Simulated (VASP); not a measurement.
# The low-index faces of Ti, part 4 of 5

How do surface energy, work function and relaxation of Ti depend on the face?

VASP 6.6.1; PBEsol; plane waves and PAW (Ti).

So far. Step 4 (Relaxing the slab, 8 atoms, face Ti(0001)): The run ended after 7 ionic steps, 0.118 eV below its first step, once the forces on the free atoms met EDIFFG = -0.03. Step 5 (Potential and states of the slab, 8 atoms, face …): The vacuum level lies 4.48 eV above the Fermi level at the upper face; both faces agree, as the slab has next to no dipole.

### 6. Relaxing the slab, 12 atoms, face Ti(10-10)

System of this step: Ti(10-10). The cell holds 12 atoms: 12 Ti. Cell: a = 2.892 Å, b = 4.568 Å, c = 28.355 Å, α = 90.0°, β = 90.0°, γ = 90.0°. It derives from Ti. 12 layers of hcp Ti, cut at this functional's lattice. Vacuum lies along c.

INCAR reads:

```
SYSTEM = Ti
PREC = Normal
ENCUT = 320
EDIFF = 1E-05
NELM = 120
ISMEAR = 1
SIGMA = 0.15
LREAL = .FALSE.
ALGO = Fast
GGA = PS
NBANDS = 36
LASPH = .TRUE.
LORBIT = 11
LWAVE = .FALSE.
LCHARG = .FALSE.
KPAR = 4
IBRION = 2
NSW = 40
ISIF = 2
EDIFFG = -0.03
POTIM = 0.4
MAXMIX = 40
```

POSCAR reads:

```
Ti
1.0
    2.8915114989      0.0000000000      0.0000000000
    0.0000000000      4.5678439839      0.0000000000
    0.0000000000      0.0000000000     28.3553195380
Ti
12
Direct
    0.0000000000      0.0000000000      0.2645006300
    0.5000000000      0.0000000000      0.3528129000
    0.5000000000      0.5000000000      0.2939380500
    0.0000000000      0.0000000000      0.4411251600
    0.0000000000      0.5000000000      0.3822503200
    0.5000000000      0.0000000000      0.5294374200
    0.5000000000      0.5000000000      0.4705625800
    0.0000000000      0.0000000000      0.6177496800
    0.0000000000      0.5000000000      0.5588748400
    0.5000000000      0.0000000000      0.7060619500
    0.5000000000      0.5000000000      0.6471871000
    0.0000000000      0.5000000000      0.7354993700
```

KPOINTS reads:

```
Automatic mesh
0
Gamma
10 7 1
0 0 0
```

The projector-augmented-wave data sets are Ti (PBE family, release 64).

Started as:

```console
$ mpirun -np 4 vasp_std
```

The log of the run:

```text
[banner, memory and clock lines left out]
running    4 mpi-ranks, on    1 nodes
 distrk:  each k-point on    1 cores,    4 groups
 distr:  one band on    1 cores,    1 groups

 POSCAR found type information on POSCAR Ti
 POSCAR found :  1 types and      12 ions
 [... a notice as in an earlier step ...]

 LDA part: xc-table for (Slater+PW92), standard interpolation
 POSCAR, INCAR and KPOINTS ok, starting setup
 FFT: planning ... GRIDC
 FFT: planning ... GRID_SOFT
 FFT: planning ... GRID
 WAVECAR not read
 entering main loop
       N       E                     dE             d eps       ncg     rms          rms(c)
DAV:   1     0.176072725554E+03    0.17607E+03   -0.11679E+04  1728   0.736E+02
DAV:   2    -0.824118683229E+02   -0.25848E+03   -0.24309E+03  1804   0.200E+02
DAV:   3    -0.110828574276E+03   -0.28417E+02   -0.26400E+02  2496   0.632E+01
DAV:   4    -0.112660704371E+03   -0.18321E+01   -0.17640E+01  2744   0.176E+01
DAV:   5    -0.112730788187E+03   -0.70084E-01   -0.69256E-01  2728   0.321E+00    0.406E+01
RMM:   6    -0.137071380478E+03   -0.24341E+02   -0.12820E+02  2724   0.718E+01    0.241E+01
RMM:   7    -0.142359425403E+03   -0.52880E+01   -0.16378E+02  2193   0.631E+01    0.282E+01
RMM:   8    -0.959333640813E+02    0.46426E+02   -0.40371E+01  1750   0.361E+01    0.113E+01
RMM:   9    -0.966368713650E+02   -0.70351E+00   -0.21741E+01  2013   0.154E+01    0.839E+00
RMM:  10    -0.994502930968E+02   -0.28134E+01   -0.30175E+01  2290   0.197E+01    0.952E+00
RMM:  11    -0.980866568937E+02    0.13636E+01   -0.73573E+00  2219   0.647E+00    0.875E+00
RMM:  12    -0.978593533417E+02    0.22730E+00   -0.29411E+00  2373   0.259E+00    0.891E+00
RMM:  13    -0.980918943302E+02   -0.23254E+00   -0.16723E+00  2512   0.127E+00    0.974E+00
RMM:  14    -0.964404199041E+02    0.16515E+01   -0.17069E+00  2197   0.367E+00    0.664E+00
RMM:  15    -0.956763202526E+02    0.76410E+00   -0.50605E+00  2513   0.522E+00    0.163E+00
RMM:  16    -0.956769637875E+02   -0.64353E-03   -0.55196E-01  2124   0.270E+00    0.104E+00
RMM:  17    -0.956857112568E+02   -0.87475E-02   -0.19492E-01  2303   0.135E+00    0.924E-01
RMM:  18    -0.957049591022E+02   -0.19248E-01   -0.13701E-01  2281   0.972E-01    0.108E+00
RMM:  19    -0.956945996018E+02    0.10360E-01   -0.25259E-02  2035   0.570E-01    0.882E-01
RMM:  20    -0.957019968284E+02   -0.73972E-02   -0.27807E-02  2146   0.488E-01    0.897E-01
RMM:  21    -0.956971402116E+02    0.48566E-02   -0.10013E-02  2336   0.228E-01    0.723E-01
RMM:  22    -0.956964672097E+02    0.67300E-03   -0.18707E-02  2325   0.155E-01    0.556E-01
RMM:  23    -0.956980114893E+02   -0.15443E-02   -0.61620E-03  2228   0.709E-02    0.557E-01
RMM:  24    -0.956938283727E+02    0.41831E-02   -0.16569E-02  2660   0.417E-01    0.221E-01
RMM:  25    -0.956934084931E+02    0.41988E-03   -0.89592E-03  2525   0.257E-01    0.104E-01
RMM:  26    -0.956934357523E+02   -0.27259E-04   -0.94163E-04  2171   0.629E-02    0.892E-02
RMM:  27    -0.956936408892E+02   -0.20514E-03   -0.92342E-04  2097   0.896E-02    0.131E-01
RMM:  28    -0.956936230477E+02    0.17841E-04   -0.85783E-05  2093   0.457E-02    0.127E-01
RMM:  29    -0.956935015363E+02    0.12151E-03   -0.93639E-05  1973   0.460E-02    0.970E-02
RMM:  30    -0.956933767978E+02    0.12474E-03   -0.24626E-04  2187   0.459E-02    0.444E-02
RMM:  31    -0.956933776738E+02   -0.87591E-06   -0.16717E-04  2249   0.506E-02    0.102E-02
RMM:  32    -0.956933984528E+02   -0.20779E-04    0.69618E-05  1441   0.177E-02    0.135E-02
RMM:  33    -0.956934073122E+02   -0.88593E-05    0.11034E-04  1218   0.158E-02    0.154E-02
RMM:  34    -0.956934022821E+02    0.50301E-05    0.12775E-04  1170   0.124E-02    0.930E-03
RMM:  35    -0.956933928881E+02    0.93940E-05    0.15498E-04  1240   0.125E-02    0.414E-03
RMM:  36    -0.956933881759E+02    0.47122E-05    0.17657E-04  1077   0.780E-03    0.352E-03
RMM:  37    -0.956933962734E+02   -0.80975E-05    0.12667E-04   862   0.386E-03    0.476E-03
RMM:  38    -0.956935345333E+02   -0.13826E-03   -0.44382E-04   642   0.300E-03    0.657E-03
RMM:  39    -0.956940779715E+02   -0.54344E-03   -0.26512E-03   749   0.387E-03    0.139E-02
RMM:  40    -0.956948764227E+02   -0.79845E-03   -0.46256E-03   951   0.564E-03    0.287E-02
RMM:  41    -0.956953397198E+02   -0.46330E-03   -0.24768E-03   628   0.446E-03    0.398E-02
RMM:  42    -0.956954403070E+02   -0.10059E-03   -0.26950E-04   648   0.393E-03    0.431E-02
RMM:  43    -0.956954345541E+02    0.57529E-05    0.82670E-05   559   0.318E-03
   1 F= -.95695435E+02 E0= -.95696693E+02  d E =-.956954E+02
 curvature:   0.00 expect dE= 0.000E+00 dE for cont linesearch  0.000E+00
 trial: gam= 0.00000 g(F)=  0.176E-01 g(S)=  0.000E+00 ort = 0.000E+00 (trialstep = 0.100E+01)
 search vector abs. value=  0.176E-01
 bond charge predicted
       N       E                     dE             d eps       ncg     rms          rms(c)
DAV:   1    -0.957123948053E+02   -0.16954E-01   -0.53443E-01  2208   0.271E+00    0.287E-01
RMM:   2    -0.957184102106E+02   -0.60154E-02   -0.22558E-02  1912   0.650E-01    0.595E-01
RMM:   3    -0.957113405979E+02    0.70696E-02   -0.10020E-02  1770   0.560E-01    0.192E-01
RMM:   4    -0.957115803874E+02   -0.23979E-03   -0.29453E-03  2030   0.168E-01    0.180E-01
RMM:   5    -0.957112102010E+02    0.37019E-03   -0.78640E-04  2194   0.804E-02    0.124E-01
RMM:   6    -0.957109733486E+02    0.23685E-03   -0.60527E-04  2153   0.608E-02    0.524E-02
RMM:   7    -0.957109908242E+02   -0.17476E-04   -0.42190E-04  2171   0.609E-02    0.499E-02
RMM:   8    -0.957109905593E+02    0.26490E-06   -0.94377E-05  1739   0.271E-02
   2 F= -.95710991E+02 E0= -.95712428E+02  d E =-.155560E-01
[... from here on, the cycles between the ionic steps are left out ...]
   3 F= -.95735121E+02 E0= -.95735837E+02  d E =-.396861E-01
   4 F= -.95735428E+02 E0= -.95735924E+02  d E =-.399937E-01
   5 F= -.95738182E+02 E0= -.95738411E+02  d E =-.275426E-02
   6 F= -.95738510E+02 E0= -.95738812E+02  d E =-.308161E-02
   7 F= -.95739383E+02 E0= -.95739485E+02  d E =-.395484E-02
   8 F= -.95739473E+02 E0= -.95739502E+02  d E =-.404451E-02
   9 F= -.95740510E+02 E0= -.95740512E+02  d E =-.103729E-02
  10 F= -.95741074E+02 E0= -.95740966E+02  d E =-.160101E-02
  11 F= -.95742005E+02 E0= -.95741945E+02  d E =-.931497E-03
  12 F= -.95742869E+02 E0= -.95742890E+02  d E =-.179520E-02
 curvature:  -6.82 expect dE=-0.116E-02 dE for cont linesearch -0.235E-05
 trial: gam= 0.13410 g(F)=  0.169E-03 g(S)=  0.000E+00 ort =-0.189E-04 (trialstep = 0.299E+01)
 search vector abs. value=  0.183E-03
 bond charge predicted
       N       E                     dE             d eps       ncg     rms          rms(c)
DAV:   1    -0.957433093298E+02   -0.43873E-03   -0.48144E-02  1760   0.834E-01    0.697E-02
RMM:   2    -0.957432071773E+02    0.10215E-03   -0.49145E-04  1812   0.112E-01    0.327E-02
RMM:   3    -0.957431866969E+02    0.20480E-04   -0.35729E-04  2080   0.605E-02    0.264E-02
RMM:   4    -0.957432013012E+02   -0.14604E-04   -0.12988E-04  1857   0.492E-02    0.118E-02
RMM:   5    -0.957432044838E+02   -0.31826E-05   -0.31727E-05  1316   0.189E-02
  13 F= -.95743204E+02 E0= -.95743234E+02  d E =-.335525E-03
 trial-energy change:   -0.000336  1 .order   -0.000330   -0.000499   -0.000160
 step:   4.4019(harm=  4.4019)  dis= 0.00457  next Energy=   -95.743236 (dE=-0.367E-03)
 reached required accuracy - stopping structural energy minimisation
```

Elapsed: 7.9 min, on 4 MPI ranks of AMD EPYC 7R43, shared host; peak memory 0.81 GiB.

OUTCAR, selected parts (step 6):

```text
   k-points           NKPTS =     24   k-points in BZ     NKDIM =     24   number of bands    NBANDS=     36

   ENCUT  =  320.0 eV  23.52 Ry    4.85 a.u.   4.22  6.66 41.36*2*pi/ulx,y,z

   NELECT =      48.0000    total number of electrons

 E-fermi :  -0.0582

 k-point     1 :       0.0000    0.0000    0.0000
  band No.  band energies     occupation
    ...
     17      -0.5805      2.00001
     18      -0.5363      2.00006
     19      -0.5044      2.00021
     20      -0.4022      2.00554
     21      -0.1273      1.69544
     22       0.0499      0.06592
     23       0.2957     -0.00424
     24       0.3313     -0.00149
     25       0.4285     -0.00004
     26       0.5203     -0.00000
    ...

  Total       -3.4677167     -2.4952993     -0.2582285      0.0000000      0.0000000      0.0000000
  in kB      -14.8348603    -10.6748676     -1.1046990      0.0000000      0.0000000      0.0000000
  external PRESSURE =      -8.8714756 kB  Pullay stress =       0.0000000 kB

 POSITION                                       TOTAL-FORCE (eV/Angst)
 -----------------------------------------------------------------------------------
      0.00000      0.00000      7.58460         0.000000      0.000000      0.016010
      1.44576      0.00000      9.96537         0.000000      0.000000      0.018125
      1.44576      2.28392      8.39327         0.000000      0.000000     -0.004109
      0.00000      0.00000     12.48799         0.000000      0.000000      0.000751
      0.00000      2.28392     10.85267         0.000000      0.000000     -0.008575
      1.44576      0.00000     15.00583         0.000000      0.000000      0.018993
      1.44576      2.28392     13.34949         0.000000      0.000000     -0.018993
      0.00000      0.00000     17.50265         0.000000      0.000000      0.008575
      0.00000      2.28392     15.86733         0.000000      0.000000     -0.000751
      1.44576      0.00000     19.96205         0.000000      0.000000      0.004109
      1.44576      2.28392     18.38995         0.000000      0.000000     -0.018125
      0.00000      2.28392     20.77072         0.000000      0.000000     -0.016010
 -----------------------------------------------------------------------------------
    total drift:                                0.000000     -0.000000      0.000000

  FREE ENERGIE OF THE ION-ELECTRON SYSTEM (eV)
  ---------------------------------------------------
  free  energy   TOTEN  =       -95.7432044838 eV

  energy  without entropy=      -95.7432930104  energy(sigma->0) =      -95.74323399

[... 1 part as in an earlier step ...]

[... 15 further parts left out ...]
```

The run keeps the 8 symmetry operations of its start, so it cannot find a distortion of lower symmetry.

Step by step:

```
step  energy less that of the first step (eV)  largest force (eV/Å)
   1                                   0.0000                0.3573
   2                                  -0.0156                0.2818
   3                                  -0.0397                0.0864
   4                                  -0.0400                0.0973
   5                                  -0.0427                0.0647
   6                                  -0.0431                0.0936
   7                                  -0.0439                0.0557
   8                                  -0.0440                0.0648
   9                                  -0.0451                0.0557
  10                                  -0.0456                0.0588
  11                                  -0.0466                0.0566
  12                                  -0.0474                0.0301
  13                                  -0.0478                0.0190
```

The atoms that moved most (Å):

```
atom     dx     dy      dz  length
 Ti1  0.000  0.000   0.085   0.085
Ti12  0.000  0.000  -0.085   0.085
Ti10  0.000  0.000  -0.059   0.059
 Ti3  0.000  0.000   0.059   0.059
Ti11  0.000  0.000   0.039   0.039
 Ti2  0.000  0.000  -0.039   0.039
 Ti9  0.000  0.000   0.020   0.020
 Ti4  0.000  0.000  -0.020   0.020
```

The relaxed structure:

```
Ti
1.0
     2.89151    0.00000    0.00000
     0.00000    4.56784    0.00000
     0.00000    0.00000   28.35532
Ti
12
Direct
  0.00000 0.00000 0.26748
  0.50000 0.00000 0.35145
  0.50000 0.50000 0.29600
  0.00000 0.00000 0.44041
  0.00000 0.50000 0.38274
  0.50000 0.00000 0.52921
  0.50000 0.50000 0.47079
  0.00000 0.00000 0.61726
  0.00000 0.50000 0.55959
  0.50000 0.00000 0.70400
  0.50000 0.50000 0.64855
  0.00000 0.50000 0.73252
```

Numbers from this step:

```
electronic cycles   : 125
electrons           : 48
free energy (TOTEN) : -95.7432 eV
Fermi energy        : -0.0582 eV
```

The run ended after 13 ionic steps, 0.048 eV below its first step, once the forces on the free atoms met EDIFFG = -0.03.

(Continued in part 5 of 5.)

[Lines on the potential files, build, host, timing and source positions are cut from VASP's logs without a mark.]

[Logs are printed without paths, hosts, clocks, repeated set-up lines and the standing remarks that a program may print on its own settings, such as how far it seeks lower states.]

[Hosts, paths, dates, database ids (printed as entryN), source tags and the programs' standing remarks are cut or masked in the printed files.]

[Runs that stopped without an error message from VASP are left out.]

[In band tables of VASP the shares of atoms and orbitals are scaled to a sum of 1 inside the atoms' spheres.]
